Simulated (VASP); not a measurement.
Write the native input for VASP 6.6.1 that does the following.

* Task: relaxation of cell and atoms
* Functional: PBE
* Potentials or basis: VASP PAW PBE potentials, release 64 (Ga_d, Re)
* Cutoff: 600 eV
* k mesh: 4 × 4 × 4
* Occupations: gaussian, width 0.1 eV
* Spin: no spin polarisation
* Dipole correction: no
* Further INCAR settings: ALGO = Normal; EDIFF = 1e-06; IBRION = 2; EDIFFG = -0.04; NSW = 90; ISIF = 3

The structure of GaRe4 lies in POSCAR:

```
GaRe4
1.0
   -2.7612073900      2.7612073900      2.7612073900
    2.7612073900     -2.7612073900      2.7612073900
    2.7612073900      2.7612073900     -2.7612073900
Ga Re
1 4
Direct
    0.0000000000      0.0000000000      0.0000000000
    0.0000000000      0.0000000000      0.5000000000
    0.0000000000      0.5000000000      0.0000000000
    0.5000000000      0.0000000000      0.0000000000
    0.5000000000      0.5000000000      0.5000000000
```

The cell was generated, and may not be a known phase.

The input as run:

INCAR

```
PREC = Accurate ; ENCUT = 600
EDIFF = 1E-6 ; ISMEAR = 0
SIGMA = 0.1 ; LREAL = False
LASPH = True ; NELM = 60
ALGO = Normal ; ISIF = 3
LWAVE = False ; LCHARG = False
GGA = PE ; IBRION = 2
NSW = 90 ; EDIFFG = -0.04
```

KPOINTS

```
regular mesh
0
Gamma
  4 4 4
```

Potentials or basis: VASP PAW PBE potentials, release 64 (Ga_d, Re).

Run with:

```sh
$ cat potpaw_PBE.64/Ga_d/POTCAR potpaw_PBE.64/Re/POTCAR > POTCAR
$ mpirun -np 1 vasp_std > vasp.out
```

Results of the run:

```json
{
 "Relaxed volume": "17.62 Å³/atom",
 "Relaxed cell": "a = 4.855 Å, b = 4.855 Å, c = 4.855 Å, α = 109.47°, β = 109.47°, γ = 109.47°",
 "Space group after relaxing (to 0.1 Å)": "Im-3m (No. 229)",
 "Energy gained by relaxing": "25.0 meV/atom",
 "Ionic steps": "4",
 "Pressure after relaxing": "0.0 GPa"
}
```

Caveat: the k points lie up to 0.40 Å⁻¹ apart in the final cell; the highest band isn't always empty, so the run may have too few bands.

Wall time 100 s on 1 thread of Intel(R) Xeon(R) 6975P-C (Granite Rapids) (shared host), peak memory 0.25 GiB.

A second look at the settings:

The output of the VASP run above holds a warning:

```
Your highest band is occupied at some k-points! Unless you are
performing a calculation for an insulator or semiconductor, without
unoccupied bands, you have included TOO FEW BANDS!! Please increase
the parameter NBANDS in file INCAR to ensure that the highest band
is unoccupied at all k-points. It is always recommended to include
a few unoccupied bands to accelerate the convergence of
molecular-dynamics runs (even for insulators or semiconductors),
since the presence of unoccupied bands improves wavefunction
prediction and helps to suppress 'band-crossings'.
```

With 24 bands the highest one wasn't always empty. A run without an empty band can't tell whether further states should be occupied, and if they should, its results are off.

So the calculation was run again with this line in the INCAR, all else as before:

```
NBANDS = 34
```

The warning no longer appears.

|  | first run | second run |
| --- | --- | --- |
| energy per atom, σ → 0 (eV) | -8.8422 | -8.8457 |
| relaxed volume per atom (Å³) | 17.62 | 17.61 |
| relaxed length of the first cell vector (Å) | 4.855 | 4.855 |

With the change the energy per atom falls by 0.0035 eV. As far as this setting goes, the second run's values are the better ones. The other settings and the input cell are as before, and weren't tested.

Both runs used VASP 6.6.1, the later one in a build with local bug fixes that don't change this comparison. The second took 90 s on one core of an Intel Xeon 6975P-C, on a shared host.
